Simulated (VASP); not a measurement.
A run of VASP 6.6.1 is set up as follows.

File POSCAR:

```
Ca
1.0
    5.5900000000      0.0000000000      0.0000000000
    0.0000000000      5.5900000000      0.0000000000
    0.0000000000      0.0000000000      5.5900000000
Ca
4
Direct
    0.0000000000      0.0000000000      0.0000000000
    0.0000000000      0.5000000000      0.5000000000
    0.5000000000      0.0000000000      0.5000000000
    0.5000000000      0.5000000000      0.0000000000
```

Contents of INCAR.step1:

```
SYSTEM = Ca
PREC = Accurate
ENCUT = 600
ISMEAR = 0
SIGMA = 0.1
LREAL = .FALSE.
LASPH = .TRUE.
NELM = 100
GGA = PE
ALGO = Normal
EDIFF = 1E-4
LWAVE = .TRUE.
LCHARG = .FALSE.
```

Contents of INCAR.step2:

```
SYSTEM = Ca
PREC = Accurate
ENCUT = 600
EDIFF = 1E-7
ISMEAR = 0
SIGMA = 0.1
LREAL = .FALSE.
LASPH = .TRUE.
NELM = 100
ALGO = Normal
ISIF = 8
LWAVE = .FALSE.
LCHARG = .FALSE.
METAGGA = R2SCAN
LMIXTAU = .TRUE.
IBRION = 2
NSW = 80
EDIFFG = -0.01
ISTART = 1
```

The input KPOINTS:

```
Automatic mesh
0
G
  4 4 4
  0 0 0
```

Potentials or basis: VASP PAW PBE potentials, release 64 (Ca_sv).

Run with:

```console
$ cat potpaw_PBE.64/Ca_sv/POTCAR > POTCAR
$ cp INCAR.step1 INCAR
$ mpirun -np 1 vasp_std > vasp.out
$ cp INCAR.step2 INCAR
$ mpirun -np 1 vasp_std > vasp.out
```

(1) What does it give for the relaxed volume?

(2) Predict the space group after relaxing (to 0.1 Å).

(3) Estimate the relaxed cell.

## Answers

(1) 43.73 Å³/atom.

(2) Fm-3m (No. 225).

(3) a = 5.593 Å, b = 5.593 Å, c = 5.593 Å, α = 90.00°, β = 90.00°, γ = 90.00°.

Caveat: the highest band isn't always empty, so the run may have too few bands; the PAW data sets were made with another functional, which shifts forces and pressure a little.

The r2SCAN cell relaxation behind this (4 atoms in its input) took 4.7 min on one MPI rank of AMD EPYC 9R45 (Zen 5). The host was shared, so the time is rough.

Checking the settings:

The output of the VASP run above holds a warning:

```
Your highest band is occupied at some k-points! Unless you are
performing a calculation for an insulator or semiconductor, without
unoccupied bands, you have included TOO FEW BANDS!! Please increase
the parameter NBANDS in file INCAR to ensure that the highest band
is unoccupied at all k-points. It is always recommended to include
a few unoccupied bands to accelerate the convergence of
molecular-dynamics runs (even for insulators or semiconductors),
since the presence of unoccupied bands improves wavefunction
prediction and helps to suppress 'band-crossings'.
```

With 24 bands the highest one wasn't always empty. A run without an empty band can't tell whether further states should be occupied, and if they should, its results are off.

The run was repeated with this line in the INCAR, all else as before:

```
NBANDS = 34
```

The warning no longer appears.

|  | first run | second run |
| --- | --- | --- |
| relaxed volume per atom (Å³) | 43.73 | 43.73 |
| relaxed length of the first cell vector (Å) | 5.593 | 5.593 |

Here the values hardly move, which could only be known by checking.

Both runs used VASP 6.6.1, the later one in a build with local bug fixes. The second took 6.6 min on one core of an Intel Xeon 6975P-C, on a shared host.
